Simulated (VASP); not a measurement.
## GW on PbSe (Clausthalite)

Aim: the quasiparticle gap of PbSe (Clausthalite), and what it costs to get it. The cell is of the rock-salt type, one of the forms listed for this formula, which need not be the common one. Left out of this account: at least 1 further run (GW: it diverged and was aborted). The start is a cell from a database of measured crystal structures.

Program: VASP 6.6.1. Level of theory: PBE; plane waves and PAW (Pb_d_GW, Se_GW), in the first sound run; inputs show where later runs differ. Results are calculated unless marked as measured.

**Measured values to reproduce.**

For PbSe, cubic rock salt (undoped, melt-grown polycrystalline PbSe, 300 K), “Multiple valence bands convergence and strong phonon scattering lead to high thermoelectric performance in p-type PbSe” (2022, pmc:9296461) gives, by infrared diffuse reflectance: band gap (optical gap from Kubelka-Munk analysis) about 0.24 eV [optical gap from Kubelka-Munk diffuse reflectance of a polycrystalline sample …].

### Step 1. The structure

It takes space group Fm-3m (No. 225, cubic). Conventional cell: a = 6.121 Å, b = 6.121 Å, c = 6.121 Å, α = 90.00°, β = 90.00°, γ = 90.00°. Nearest to Pb lie 6 Se at 3.06 Å. Se has 6 Pb at 3.06 Å nearest. Farther neighbours and most contacts between anions are not listed.

Structure file:

```cif
data_structure
_symmetry_space_group_name_H-M 'P 1'
_symmetry_Int_Tables_number 1
_cell_length_a 4.3284
_cell_length_b 4.3284
_cell_length_c 4.3284
_cell_angle_alpha 60.000
_cell_angle_beta 60.000
_cell_angle_gamma 60.000
_cell_volume 57.34
loop_
_atom_site_label
_atom_site_type_symbol
_atom_site_fract_x
_atom_site_fract_y
_atom_site_fract_z
_atom_site_occupancy
Pb1 Pb 0.00000 0.00000 0.00000 1
Se2 Se 0.50000 0.50000 0.50000 1
```

### Step 2. Ground state

The orbitals come from a self-consistent PBE run with a tight EDIFF and a narrow smearing. KPOINTS_OPT adds the bands along a path, which shows whether the mesh holds the band edges.

INCAR reads:

```
SYSTEM = PbSe
PREC = Accurate
ENCUT = 300
EDIFF = 1E-08
NELM = 100
ISMEAR = 0
SIGMA = 0.01
LREAL = .FALSE.
ALGO = Normal
GGA = PE
NBANDS = 17
LORBIT = 11
LWAVE = .TRUE.
LCHARG = .FALSE.
KPAR = 8
```

POSCAR reads:

```
PbSe
1.0
    0.0000000000      3.0606500000      3.0606500000
    3.0606500000      0.0000000000      3.0606500000
    3.0606500000      3.0606500000      0.0000000000
Pb Se
1 1
Direct
    0.0000000000      0.0000000000      0.0000000000
    0.5000000000      0.5000000000      0.5000000000
```

KPOINTS reads:

```
Automatic mesh
0
Gamma
6 6 6
0 0 0
```

KPOINTS_OPT reads:

```
Line mode
12
Line-mode
Reciprocal
  0.00000000   0.00000000   0.00000000 GAMMA
  0.50000000   0.00000000   0.50000000 X

  0.50000000   0.00000000   0.50000000 X
  0.50000000   0.25000000   0.75000000 W

  0.50000000   0.25000000   0.75000000 W
  0.37500000   0.37500000   0.75000000 K

  0.37500000   0.37500000   0.75000000 K
  0.00000000   0.00000000   0.00000000 GAMMA

  0.00000000   0.00000000   0.00000000 GAMMA
  0.50000000   0.50000000   0.50000000 L

  0.50000000   0.50000000   0.50000000 L
  0.62500000   0.25000000   0.62500000 U

  0.62500000   0.25000000   0.62500000 U
  0.50000000   0.25000000   0.75000000 W

  0.50000000   0.25000000   0.75000000 W
  0.50000000   0.50000000   0.50000000 L

  0.50000000   0.50000000   0.50000000 L
  0.37500000   0.37500000   0.75000000 K

  0.62500000   0.25000000   0.62500000 U
  0.50000000   0.00000000   0.50000000 X
```

The projector-augmented-wave data sets are Pb_d_GW and Se_GW (PBE family, release 64).

Run with:

```console
$ mpirun -np 8 vasp_std
```

Log:

```text
[banner, memory and clock lines left out]
running    8 mpi-ranks, on    1 nodes
 distrk:  each k-point on    1 cores,    8 groups
 distr:  one band on    1 cores,    1 groups

 POSCAR found type information on POSCAR PbSe
 POSCAR found :  2 types and       2 ions
|                                                                             |
|           W    W    AA    RRRRR   N    N  II  N    N   GGGG   !!!           |
|           W    W   A  A   R    R  NN   N  II  NN   N  G    G  !!!           |
|           W    W  A    A  R    R  N N  N  II  N N  N  G       !!!           |
|           W WW W  AAAAAA  RRRRR   N  N N  II  N  N N  G  GGG   !            |
|           WW  WW  A    A  R   R   N   NN  II  N   NN  G    G                |
|           W    W  A    A  R    R  N    N  II  N    N   GGGG   !!!           |
|                                                                             |
|     For optimal performance we recommend to set                             |
|       NCORE = 2 up to number-of-cores-per-socket                            |
|     NCORE specifies how many cores store one orbital (NPAR=cpu/NCORE).      |
|     This setting can greatly improve the performance of VASP for DFT.       |
|     The default, NCORE=1 might be grossly inefficient on modern             |
|     multi-core architectures or massively parallel machines. Do your [...]  |
|     Unfortunately you need to use the default for GW and RPA                |
|     calculations (for HF NCORE is supported but not extensively tested      |
|     yet).                                                                   |
|                                                                             |

 LDA part: xc-table for (Slater+PW92), standard interpolation
 POSCAR, INCAR and KPOINTS ok, starting setup
 FFT: planning ... GRIDC
 FFT: planning ... GRID_SOFT
 FFT: planning ... GRID
 WAVECAR not read
 entering main loop
       N       E                     dE             d eps       ncg     rms          rms(c)
DAV:   1     0.117794000886E+03    0.11779E+03   -0.78699E+03   692   0.131E+03
DAV:   2    -0.293658236600E+01   -0.12073E+03   -0.11800E+03   715   0.354E+02
DAV:   3    -0.836289105476E+01   -0.54263E+01   -0.53982E+01   822   0.713E+01
DAV:   4    -0.845296481954E+01   -0.90074E-01   -0.90033E-01   749   0.788E+00
DAV:   5    -0.845623337028E+01   -0.32686E-02   -0.32685E-02   836   0.157E+00    0.218E+00
DAV:   6    -0.817235504390E+01    0.28388E+00   -0.98909E-01   864   0.780E+00    0.810E-01
DAV:   7    -0.816532975521E+01    0.70253E-02   -0.11538E-01   768   0.208E+00    0.400E-01
DAV:   8    -0.816838590402E+01   -0.30561E-02   -0.11062E-02   748   0.188E+00    0.698E-02
DAV:   9    -0.816834896860E+01    0.36935E-04   -0.20819E-03   813   0.753E-01    0.299E-02
DAV:  10    -0.816834590290E+01    0.30657E-05   -0.12476E-04   711   0.687E-02    0.139E-02
DAV:  11    -0.816835090557E+01   -0.50027E-05   -0.73829E-05   807   0.927E-02    0.468E-03
DAV:  12    -0.816835083680E+01    0.68761E-07   -0.37045E-06   728   0.134E-02    0.162E-03
DAV:  13    -0.816835091192E+01   -0.75117E-07   -0.35819E-07   830   0.708E-03    0.430E-04
DAV:  14    -0.816835098326E+01   -0.71337E-07   -0.87458E-08   741   0.251E-03    0.211E-04
DAV:  15    -0.816835099618E+01   -0.12923E-07   -0.98732E-09   414   0.741E-04    0.271E-05
DAV:  16    -0.816835100007E+01   -0.38931E-08   -0.12324E-09   380   0.521E-04
   1 F= -.81683510E+01 E0= -.81683510E+01  d E =-.103468E-56
 Start KPOINTS_OPT (optional k-point list driver)
k-point batch [1-16\120]
       N       E                     dE             ncg
DAV:   1    -0.485704167285E+04   -0.10311E+05      700
DAV:   2    -0.685708177092E+04   -0.20000E+04      770
DAV:   3    -0.693294916204E+04   -0.75867E+02      774
DAV:   4    -0.693397467924E+04   -0.10255E+01      758
DAV:   5    -0.693402005150E+04   -0.45372E-01      896
DAV:   6    -0.693402041830E+04   -0.36680E-03      768
DAV:   7    -0.693402043024E+04   -0.11942E-04      920
DAV:   8    -0.693402043032E+04   -0.82488E-07      784
DAV:   9    -0.693402043032E+04   -0.34352E-08      688
[...]
k-point batch [113-120\120]
       N       E                     dE             ncg
DAV:   1     0.207496449612E+04   -0.69583E+04      341
DAV:   2     0.109388220784E+04   -0.98108E+03      373
DAV:   3     0.105610616313E+04   -0.37776E+02      404
DAV:   4     0.105570155221E+04   -0.40461E+00      392
DAV:   5     0.105568552915E+04   -0.16023E-01      480
DAV:   6     0.105568539921E+04   -0.12994E-03      400
DAV:   7     0.105568539381E+04   -0.53983E-05      448
DAV:   8     0.105568539377E+04   -0.38544E-07      400
DAV:   9     0.105568539377E+04   -0.80377E-09      320
 writing wavefunctions
```

Wall time 4 s (8 MPI ranks of Intel Xeon 6975P-C (Granite Rapids), shared host); peak memory 1.2 GiB.

The logs omit lines about the potential files and the build; timing stands in the text.

Parts of OUTCAR (step 2):

```text
ion  position               nearest neighbor table
   1  0.000  0.000  0.000-
   2  0.500  0.500  0.500-

  LATTYP: Found a face centered cubic cell.
 ALAT       =     6.1213000000

 Subroutine GETGRP returns: Found 48 space group operations
 (whereof 48 operations were pure point group operations)

The static configuration has the point symmetry O_h .

 Found     16 irreducible k-points:

   k-points           NKPTS =     16   k-points in BZ     NKDIM =     16   number of bands    NBANDS=     17

   dimension x,y,z NGX =    24 NGY =   24 NGZ =   24
   dimension x,y,z NGXF=    48 NGYF=   48 NGZF=   48

   ENCUT  =  300.0 eV  22.05 Ry    4.70 a.u.   6.11  6.11  6.11*2*pi/ulx,y,z

   NELECT =      22.0000    total number of electrons

 k-points in reciprocal lattice and weights: Automatic mesh
   0.00000000  0.00000000  0.00000000       0.005
   0.16666667  0.00000000  0.00000000       0.037
   0.33333333  0.00000000  0.00000000       0.037
   0.50000000  0.00000000  0.00000000       0.019
   0.16666667  0.16666667  0.00000000       0.028
   0.33333333  0.16666667  0.00000000       0.111
   0.50000000  0.16666667  0.00000000       0.111
  -0.33333333  0.16666667  0.00000000       0.111
  -0.16666667  0.16666667  0.00000000       0.056
[...]
-0.33333333  0.33333333  0.16666667       0.111
  -0.33333333  0.50000000  0.16666667       0.056

 average (electrostatic) potential at core
       1 -52.2204       2 -54.7666

 E-fermi :   3.3107

 k-point     1 :       0.0000    0.0000    0.0000
  band No.  band energies     occupation
    ...
      7     -10.3970      2.00000
      8      -3.1115      2.00000
      9       1.3203      2.00000
     10       1.3203      2.00000
     11       1.3203      2.00000
     12       7.9084      0.00000
     13       7.9084      0.00000
     14       7.9084      0.00000
     15       9.7248      0.00000
     16       9.7248      0.00000
    ...

 k-point     2 :       0.1667    0.0000    0.0000
  band No.  band energies     occupation
    ...
      7     -10.1900      2.00000
      8      -3.7683      2.00000
      9       1.3939      2.00000
     10       1.3939      2.00000
     11       1.7711      2.00000
     12       6.3289      0.00000
     13       6.8595      0.00000
     14       6.8595      0.00000
     15       9.5256      0.00000
     16      10.3017      0.00000
    ...

 k-point     3 :       0.3333    0.0000    0.0000
  band No.  band energies     occupation
    ...
      7      -9.6760      2.00000
      8      -4.9752      2.00000
      9       1.5924      2.00000
     10       1.5924      2.00000
     11       2.5265      2.00000
     12       4.5402      0.00000
     13       5.4801      0.00000
     14       5.4801      0.00000
     15      10.2924      0.00000
     16      11.7515      0.00000
    ...

  Total        0.6437198      0.6437198      0.6437198     -0.0000000      0.0000000     -0.0000000
  in kB       17.9860776     17.9860776     17.9860776     -0.0000000      0.0000000     -0.0000000
  external PRESSURE =      17.9860776 kB  Pullay stress =       0.0000000 kB

  energy-cutoff  :      300.00
  volume of cell :       57.34
      direct lattice vectors                 reciprocal lattice vectors
     0.000000000  3.060650000  3.060650000    -0.163363991  0.163363991  0.163363991
     3.060650000  0.000000000  3.060650000     0.163363991 -0.163363991  0.163363991
     3.060650000  3.060650000  0.000000000     0.163363991  0.163363991 -0.163363991

 POSITION                                       TOTAL-FORCE (eV/Angst)
 -----------------------------------------------------------------------------------
      0.00000      0.00000      0.00000         0.000000      0.000000      0.000000
      3.06065      3.06065      3.06065        -0.000000     -0.000000     -0.000000
 -----------------------------------------------------------------------------------
    total drift:                                0.000000     -0.000000     -0.000000

  FREE ENERGIE OF THE ION-ELECTRON SYSTEM (eV)
  ---------------------------------------------------
  free  energy   TOTEN  =        -8.1683510001 eV

  energy  without entropy=       -8.1683510001  energy(sigma->0) =       -8.16835100

 total charge
# of ion       s       p       d       f       tot
--------------------------------------------------
    1        3.495   0.531   9.854   0.015  13.894
    2        1.459   2.298   0.018   0.000   3.775
--------------------------------------------------
tot          4.953   2.829   9.871   0.015  17.669

[... 3 further parts left out ...]
```

Numbers from this step:

```
free energy (TOTEN)               : -8.168 eV
Fermi energy                      : 3.311 eV
pressure                          : 1.799 GPa
least gap on mesh and path        : 0.2874 eV
least direct gap on mesh and path : 0.2874 eV
```

The highest empty bands on the path are converged less tightly, to about 0.1 eV. The electronic bands at the labelled points (eV, zero at the valence-band top; v1 is the highest filled band, c1 the lowest empty one):

```
          point     v4     v3     v2     v1    c1    c2    c3    c4
              Γ  -6.31  -1.88  -1.88  -1.88  4.71  4.71  4.71  6.52
0.55 of the way  -7.45  -2.70  -2.70  -2.05  2.77  4.41  4.84  4.84
              X  -7.39  -4.99  -3.24  -3.24  3.70  5.61  5.61  6.04
0.55 of the way  -7.78  -4.74  -3.62  -2.08  3.58  4.19  5.66  6.24
              W  -8.02  -4.23  -4.23  -0.79  1.89  4.95  4.95  7.73
0.45 of the way  -8.03  -4.47  -3.69  -1.31  2.42  4.50  5.28  6.68
              K  -8.05  -4.58  -2.73  -2.40  3.39  4.01  5.44  5.83
0.45 of the way  -7.95  -3.06  -1.39  -0.40  1.13  2.08  4.24  7.37
              Γ  -6.31  -1.88  -1.88  -1.88  4.71  4.71  4.71  6.52
0.45 of the way  -7.41  -1.74  -1.74  -1.15  2.41  3.11  3.11  6.44
              L  -8.81  -1.47  -1.47   0.00  0.29  1.70  1.70  8.55
0.45 of the way  -8.60  -2.99  -1.96  -1.24  1.64  2.47  3.66  7.61
              U  -8.05  -4.58  -2.73  -2.40  3.39  4.01  5.44  5.83
0.45 of the way  -8.04  -4.50  -3.54  -1.50  2.62  4.41  5.33  6.47
              W  -8.02  -4.23  -4.23  -0.79  1.89  4.95  4.95  7.73
0.45 of the way  -8.43  -3.41  -3.07  -0.83  1.46  3.68  4.29  7.58
              L  -8.81  -1.47  -1.47   0.00  0.29  1.70  1.70  8.55
0.55 of the way  -8.51  -3.37  -2.11  -1.49  1.99  2.74  4.12  7.30
              K  -8.05  -4.58  -2.73  -2.40  3.39  4.01  5.44  5.83
      jump to U  -8.05  -4.58  -2.73  -2.40  3.39  4.01  5.44  5.83
0.55 of the way  -7.58  -4.90  -3.13  -3.03  3.84  5.17  5.36  5.90
              X  -7.39  -4.99  -3.24  -3.24  3.70  5.61  5.61  6.04
```

Of the projections kept (Pb, Se), the largest for each band there, as a share of the weight inside these atoms' spheres; weight between the spheres isn't counted:

```
point       v4       v3       v2       v1       c1       c2       c3       c4
    Γ  Pb 0.68  Se 0.84  Se 0.84  Se 0.84  Pb 0.84  Pb 0.84  Pb 0.84  Se 0.53
    X  Pb 0.92  Se 0.65  Se 0.74  Se 0.74  Pb 0.56  Pb 0.60  Pb 0.60  Se 0.66
    W  Pb 0.95  Se 0.68  Se 0.68  Se 0.79  Pb 0.85  Se 0.68  Se 0.68  Pb 0.74
    K  Pb 0.93  Se 0.66  Se 0.77  Se 0.59  Se 0.54  Pb 0.64  Se 0.66  Pb 0.75
    Γ  Pb 0.68  Se 0.84  Se 0.84  Se 0.84  Pb 0.83  Pb 0.84  Pb 0.84  Se 0.53
    L  Pb 0.89  Se 0.94  Se 0.94  Se 0.57  Pb 0.68  Pb 0.92  Pb 0.92  Se 0.75
```

The electronic bands as a text plot (rows in eV, shown from -8.0 to 4.7 only):

```
    4.4 |+++++ +   ++  +   +++++++++         +  ++  +         +
    3.9 |     ++++++    ++      +  ++       +  +    ++     + ++++
    3.4 | +   +         ++     +    ++        ++     ++   + ++
    2.9 |    +      +     +    +     ++    + ++ +     +    ++
    2.3 |  +           +  +++++        +    ++   +     + ++
    1.8 |   +        ++    +          + +++++     +++  +++ +
    1.3 |                   +++        +             ++   +
    0.7 |                               +  +           + +
    0.2 |                                ++             +
   -0.3 |                    **         ***            * *
   -0.8 |  **        **    **         **   *     ******   *
   -1.4 | *            *  * *****   ** **** *          *** *
   -1.9 |*** *      *   * **    *******    **** *      * ****
   -2.4 |   **     *     *     *           * ***     **   * ***
   -3.0 |     *** *     **   **             *  *     **       ***
   -3.5 |      * ****  *   **                *  *   *      *
   -4.0 |            **   *                   *  ***        *
   -4.6 |       *   ** ***                     ***           **
   -5.1 |        ***                                           **
   -5.6 |
   -6.1 |*                       **
   -6.7 | **                    *  **
   -7.2 |   **   **            *     *                          *
   -7.7 |     ***  **        **       *                       **
         Γ       X    W  K        Γ      L     U  W     L   K|U X
```

The cell has a gap of 0.287 eV on mesh and path. Spin-orbit coupling is left out, which can shift or reorder these edges.

(Continued in part 2 of 3.)

[Lines on the potential files, build, host, timing and source positions are cut from VASP's logs without a mark.]

[Logs are printed without paths, hosts, clocks, repeated set-up lines and the standing remarks that a program may print on its own settings, such as how far it seeks lower states.]

[Hosts, paths, dates, database ids (printed as entryN), source tags and the programs' standing remarks are cut or masked in the printed files.]

[Pressures printed for these runs are not shown converged in the cutoff: they can be off by several GPa and have the wrong sign.]

[In band tables of VASP the shares of atoms and orbitals are scaled to a sum of 1 inside the atoms' spheres.]
